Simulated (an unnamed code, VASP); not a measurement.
# GaSb: VASP beside the unnamed code, part 2 of 2

One calculation is typed for both programs; each brings its own data sets. How far apart do they land? The cell is taken from a series of runs on this material, whose earlier steps may have relaxed, scaled, displaced or heated it; both programs get it as it stands.

VASP 6.6.1 and the unnamed code.

So far: Set-up; VASP: zone-centre phonons, LDA.

## 3. The unnamed code: zone-centre phonons, LDA

Level of this step: the unnamed code beside VASP: Kohn-Sham DFT, plane waves, LDA (unnamed code).

The unnamed code runs on its PAW soft_1 files.

The same cell, functional (in two slightly different forms), mesh and smearing now go to the unnamed code, which takes its cutoff from its data sets.

Contents of input.yaml:

```yaml
crystal:
  lattice:
    - [4.4820350365, 0.0, 0.0]
    - [-2.2410175183, 3.8815562022, 0.0]
    - [0.0, 0.0, 25.2]
  atoms:
    - { symbol: Ga, position: [0.3333333333, 0.6666666667, 0.4074519782] }
    - { symbol: Sb, position: [0.6666666667, 0.3333333333, 0.3861988155] }
  periodic: [true, true, false]
kpoints:
  mp_grid: { grid: [9, 9, 1] }
hamiltonian:
  xc: lda
  pseudopotentials: { kind: paw, paw: { folder: soft_1 }, xc_functional: pbe }
scf:
  occupations: { method: gaussian, width: 0.02 }
output:
  eigenvalues: true
phonons:
  method: dfpt
```

Started as:

```sh
$ dft run input.yaml --threads 4 --pin off --max-ram 16384MiB --backend cpu --events-out ev --progress --plain --runs-dir out
```

Numbers of over 12 decimals in the logs are rounded to 6 here.

The log of the run:

```text
Engine: dft, aarch64-unknown-linux-gnu
Pseudopotentials: kind: paw
Pseudopotential: Ga, paw, valence charge 13, recommended cutoff 420 eV (normal), soft_1/Ga.paw
Pseudopotential: Sb, paw, valence charge 15, recommended cutoff 420 eV (normal), soft_1/Sb.paw
Functional definition: SPW92
  exchange = slater_x
  correlation = pw_c
Crystal: 2 atoms, lattice volume = 438.411 Å³
Basis set: ecut = 420 eV, 8611 PW (Γ), exchange–correlation on 60×60×360 points (8 copies of the dense FFT grid, shifted against one another)
Bands: 18, of which v1, the nominal top of the filled ones, is band 14 counted from 1 (13 counted from 0)
Symmetry: 6 space group operations
k-points: 25 of 81 (irreducible under 2 space group operations, time reversal used)
Non-local potential: Ga, projectors of the file, l = 0: 2, l = 1: 2, l = 2: 3, l = 3: 1
Non-local potential: Sb, projectors of the file, l = 0: 2, l = 1: 2, l = 2: 2, l = 3: 1
PAW form: soft (Blöchl's): semilocal exchange-correlation on the pseudo side does not see the compensation charge
PAW frozen core: Ga, regenerated for the run's functional, and the local potential with it (the file was generated under x = pbe(κ = 0.804, μ = 0.219515), c = pbe(β = 0.066725))
PAW frozen core: Sb, regenerated for the run's functional, and the local potential with it (the file was generated under x = pbe(κ = 0.804, μ = 0.219515), c = pbe(β = 0.066725))
PAW one-centre angular grid: Ga, 590 points (default); XC on 64 Gauss nodes
PAW one-centre angular grid: Sb, 590 points (default); XC on 64 Gauss nodes
Initial density: superposition of atomic densities (neutral atoms: chi_scale 0, normalization atom)
Initial wavefunctions: pseudopotential atomic-orbital guess
Functional: x = slater, c = lda
iter 1 solved again at ethr=1.89e-3 eV; its pass at ethr=3.10e-3 eV (dr2=5.28e-1 eV) is discarded
SCF iter   1: F=—  HF=-10042.108442 eV  |F-HF|=—  |Δ(HF+E_count)|=         —  Δρ=9.27e-3  dr2=5.27e-1  ethr=1.89e-3  ⟨swp⟩=1.8  Hψ=3929  notcnv=0
preconditioner: auto → LDOS  [insulator: Δε(μ)=1.047 eV  Ē_g=13.575 eV  σ=0.020 eV  W_gap=0.54  n_scr=42 (ndim 8)  ℏωp=7.5 eV  f_vac=0.787  D(μ)=1.64/eV (n_scr^D=6)  ε∞_Penn≈1.3  β→1.0]
SCF iter   2: F=—  HF=-10042.009282 eV  |F-HF|=—  |Δ(HF+E_count)|=   9.92e-2  Δρ=4.47e-3  dr2=1.48e-1  ethr=1.88e-3  ⟨swp⟩=5.4  Hψ=1179  notcnv=0
SCF iter   3: F=—  HF=-10041.971589 eV  |F-HF|=—  |Δ(HF+E_count)|=   3.77e-2  Δρ=2.28e-3  dr2=2.45e-2  ethr=5.30e-4  ⟨swp⟩=4.2  Hψ=1217  notcnv=0
SCF iter   4: F=—  HF=-10041.954514 eV  |F-HF|=—  |Δ(HF+E_count)|=   1.71e-2  Δρ=4.68e-4  dr2=2.67e-3  ethr=8.77e-5  ⟨swp⟩=2.7  Hψ=990  notcnv=0
SCF iter   5: F=—  HF=-10041.954058 eV  |F-HF|=—  |Δ(HF+E_count)|=   4.56e-4  Δρ=1.76e-4  dr2=2.30e-4  ethr=9.54e-6  ⟨swp⟩=3.9  Hψ=863  notcnv=0  defer=2
SCF iter   6: F=—  HF=-10041.954003 eV  |F-HF|=—  |Δ(HF+E_count)|=   5.55e-5  Δρ=4.79e-5  dr2=1.26e-5  ethr=8.22e-7  ⟨swp⟩=2.7  Hψ=805  notcnv=0
SCF iter   7: F=—  HF=-10041.954003 eV  |F-HF|=—  |Δ(HF+E_count)|=   5.52e-7  Δρ=1.12e-5  dr2=8.59e-7  ethr=4.51e-8  ⟨swp⟩=3.0  Hψ=747  notcnv=0
SCF iter   8: F=—  HF=-10041.954033 eV  |F-HF|=—  |Δ(HF+E_count)|=   3.01e-5  Δρ=3.10e-6  dr2=4.69e-8  ethr=3.07e-9  ⟨swp⟩=2.8  Hψ=846  notcnv=0
SCF iter   9: F=—  HF=-10041.954033 eV  |F-HF|=—  |Δ(HF+E_count)|=   2.86e-8  Δρ=8.61e-7  dr2=3.22e-9  ethr=1.67e-10  ⟨swp⟩=2.9  Hψ=907  notcnv=0
SCF iter  10: F=—  HF=-10041.954033 eV  |F-HF|=—  |Δ(HF+E_count)|=   9.68e-9  Δρ=1.91e-7  dr2=1.75e-10  ethr=1.15e-11  ⟨swp⟩=2.8  Hψ=848  notcnv=0
SCF iter  11: F=—  HF=-10041.954033 eV  |F-HF|=—  |Δ(HF+E_count)|=   3.07e-9  Δρ=8.13e-8  dr2=3.95e-11  ethr=1.00e-12  ⟨swp⟩=3.7  Hψ=1092  notcnv=0
SCF iter  12: F=-10041.954033 eV  HF=-10041.954033 eV  |F-HF|=1.58e-10  |Δ(HF+E_count)|=  2.38e-10  Δρ=2.77e-8  dr2=4.66e-12  ethr=1.00e-12  ⟨swp⟩=12.2  Hψ=3039  notcnv=0
SCF 1 converged in 12 iterations: F = -10041.954033 eV  dr2 = 4.66e-12
  greatest PAW one-centre occupation: 0.996 electrons in one spin orbital (limit 2), on the Sb atom at site 1 (counted from 0), in its partial waves of l = 2
DFPT response loops at Γ: preconditioner auto → none (partly filled bands, converged f_vac=0.799); β = 0.50; Broyden in place of MSR1
SCF converged after 12 iterations
Free energy (F): -10041.954033 eV
Harris-Foulkes:  -10041.954033 eV  (|F-HF|=1.58e-10)
Internal energy: -10041.953755 eV  (E = F + TS)
E sigma→0 (E₀):  -10041.953894 eV
Entropy (-TS):   -0.000279 eV (-0.139 meV/atom)
Fermi energy:    -5.176160 eV
--- Per-component energies (eV) ---
  E_band       = -606.626836
  E_kinetic    = 273.729844
  E_local      = -26248.737974  (includes V_loc(G=0)·N_el)
  E_nonlocal   = 300.112320
  E_hartree    = 12988.399569
  E_xc         = -159.403462
  E_vxc        = -144.720732  (∫ρ·V_xc dr)
  E_paw        = -6307.493062  (= ΣΔE_a)
  E_vpaw       = -763.809393  (= ΣTr[D̂ρ^β])
  E_aug_tail   = -0.000100  (compensation charges beyond the density's cutoff)
  E_ewald      = 9109.151817
  E_core_change = 2.287292  (= ΣΔE_core)
  E_smearing   = -0.000279  (= −TS)
  E_closure    = 0.000000  (closes the sum)
  Σ components = -10041.954033   (vs F -10041.954033, Δ=0.00e0)
--- Band table (eV; the first three rows and the last of 25) ---
  k-point 0: bands = [... 10 lower, -15.1233, -7.5357, -5.5842, -5.5842, -5.2455, -1.8922, -1.3220, -1.3220]
  k-point 1: bands = [... 10 lower, -15.0244, -7.8634, -6.4551, -5.7819, -4.1065, -1.8620 (-1.8620°), -1.4264, -0.9181]
  k-point 2: bands = [... 10 lower, -14.7387, -8.9690, -6.4945, -6.1897, -3.5735, -2.0075, -0.9033, -0.0504]
  k-point 24: bands = [... 10 lower, -14.0865, -10.4867, -7.4234, -5.8171, -3.1424, -1.6920, -0.6836, 0.3239]
  ° read free of the cell's end (the report's vacuum.weakly_bound_levels)
--- Phonons (Γ-DFPT): 4 representative perturbations + reference, on 25 of 81 k-points (Σ response iterations 19) ---
  k mesh reduced under 2 symmetry operations, with k and −k counted as one. Each operation leaves every solved perturbation unchanged. A smaller set is not used because it would not reduce the number of displacements times k-points to solve
  ASR residual: 7.038e-5 → 0.000e0 eV/Å²; symmetrization residual: 3.119e-5 eV/Å²
  ASR residual per site (eV/Å²): 7.04e-5 3.25e-5
  Γ frequencies (cm⁻¹): 0.00 0.00 0.00 110.94 208.69 208.69
  non-analytic LO–TO correction: not included (Born effective charges unavailable; polar crystals: no LO–TO splitting at Γ)
```

Elapsed: 37 s, on 4 threads of Arm Neoverse V1, shared host; peak memory 1.1 GiB.

## 4. Differences

Known differences besides the potentials themselves: the two LDA forms differ slightly; the unnamed code cuts the interaction across the vacuum, VASP repeats the sheet with a dipole correction (LDIPOL); the data sets hold 28 valence electrons in the unnamed code (on its PAW soft_1 files) and 18 in VASP; the cutoff is 420 eV in the unnamed code and 500 eV in VASP; VASP's log shows a relativistic correction to its local exchange, the unnamed code's none. Total energies have different zeros and are not compared.

The two programs side by side:

| quantity | unnamed code | VASP | difference |
| --- | --- | --- | --- |
| frequency 1 of the sorted lists (cm⁻¹) | 0.0 | -81.8 | +81.8 |

That frequency is where the two lists differ most. Here are all the zone-centre modes by rising frequency (cm⁻¹; imaginary ones negative). Three are rigid translations and should lie at zero:

| program | modes |
| --- | --- |
| unnamed code | 0.0, 0.0, 0.0, 110.9, 208.7, 208.7 |
| VASP | -81.8, -0.5, -0.5, 88.9, 211.5, 211.5 |

Not compared: the zone-centre modes one by one (VASP has an acoustic mode far from zero). Where the cell holds vacuum, a pressure given here is an average over it and none of the material.

## 5. Further runs

Further runs change the set-up of one program: the unnamed code's method, potentials or start, or VASP's data sets, cutoff or form of LDA. The table gives that difference for each run.

| run | frequency 1 of the sorted lists (cm⁻¹) |
| --- | --- |
| as above | 82 |
| VASP with the data sets Ga_d and Sb_d_GW | 204 |

## 6. Summary of results

```yaml
difference_in_frequency_1_of_the_sorted_lists_zone_centre_phonons_lda: 82 cm⁻¹
```

The difference in frequency 1 of the sorted lists is 82 cm⁻¹ (zone-centre phonons, LDA). The data sets hold unlike numbers of valence electrons (28 in the unnamed code and 18 in VASP), so part of the differences may come from the potentials. Zone-centre phonons, LDA, VASP with the data sets Ga_d and Sb_d_GW: the difference in frequency 1 of the sorted lists goes from 82 to 204 cm⁻¹. Such differences can come from data sets, numerical settings and the points named under the comparisons, not from the functional's error against experiment.

## Correction: the dipole correction in a response run

The main run discussed here is from an earlier part, so its input isn't shown above.

The input of VASP's phonon run of GaSb at LDA with Ga_d + Sb combines linear response (IBRION = 8) with the dipole correction (LDIPOL). VASP doesn't warn of that, but in this version the combination can spoil the modes that move atoms along the normal. The modes show it: a free slab can be moved in any direction at no cost, so three of them must be zero, yet only two lie within 10 cm⁻¹ of zero.

The rerun leaves the dipole correction out. Changes to INCAR:

```diff
-LDIPOL = .TRUE.
-IDIPOL = 3
-DIPOL = 0.5 0.5 0.397
-LVHAR = .TRUE.
-KPAR = 2
+KPAR = 4
```

KPAR shares the k points among the ranks. The runs of the test:

| run | LDIPOL |
| --- | --- |
| first run | on |
| rerun | off |
| finite displacements | on |

The modes in cm⁻¹, with imaginary ones negative and each column sorted, so that a row need not be the same vibration throughout:

| no. | first run | rerun | finite displacements | unnamed code, unchanged |
| --- | --- | --- | --- | --- |
| 1 | -81.8 | -1.0 | -0.9 | 0.0 |
| 2 | -0.5 | -0.5 | -0.3 | 0.0 |
| 3 | -0.5 | -0.5 | -0.3 | 0.0 |
| 4 | 88.9 | 110.7 | 109.5 | 110.9 |
| 5 | 211.5 | 211.5 | 211.2 | 208.7 |
| 6 | 211.5 | 211.5 | 211.2 | 208.7 |

Finite displacements (IBRION = 6) are an independent check, and do work with the dipole correction. Row by row, the rerun and that check differ by at most 1.2 cm⁻¹. The first run was on 2 MPI ranks of Intel Xeon Platinum 8488C (Sapphire Rapids), shared host. The new runs used another build of VASP 6.6.1, on 4 MPI ranks of AMD EPYC (Zen 4) in a virtual machine, shared host.

The same test was made on these other runs of the study (modes are numbered from the lowest):

| run | quantity | first | rerun |
| --- | --- | --- | --- |
| LDA phonon run, Ga_d + Sb_d_GW | mode 1 (cm⁻¹) | -203.7 | -0.6 |
|  | mode 4 (cm⁻¹) | 194.6 | 111.5 |

The run with the data sets Ga_d and Sb_d_GW had the dipole correction on too, so the difference in frequency given for it above doesn't measure what the data sets change. Row by row, its rerun and the unnamed code differ by at most 2.3 cm⁻¹.

Row by row, the first run and the rerun differ most at no. 1 (-81.8 against -1.0 cm⁻¹) and no. 4 (88.9 against 110.7 cm⁻¹). Row by row, the rerun and the unnamed code differ by at most 2.9 cm⁻¹.

The new values don't simply replace the first ones:

- LDA phonon run, Ga_d + Sb_d_GW. Row by row, its rerun and a check by finite displacements differ most at no. 4 (111.5 against 101.5 cm⁻¹). Those frequencies stay in doubt.

[Lines on the potential files, build, host, timing and source positions are cut from VASP's logs without a mark.]

[Logs are printed without paths, hosts, clocks, repeated set-up lines and the standing remarks that a program may print on its own settings, such as how far it seeks lower states.]

[Hosts, paths, dates, database ids (printed as entryN), source tags and the programs' standing remarks are cut or masked in the printed files.]

[VASP runs that did not converge can be left out without a line of their own.]
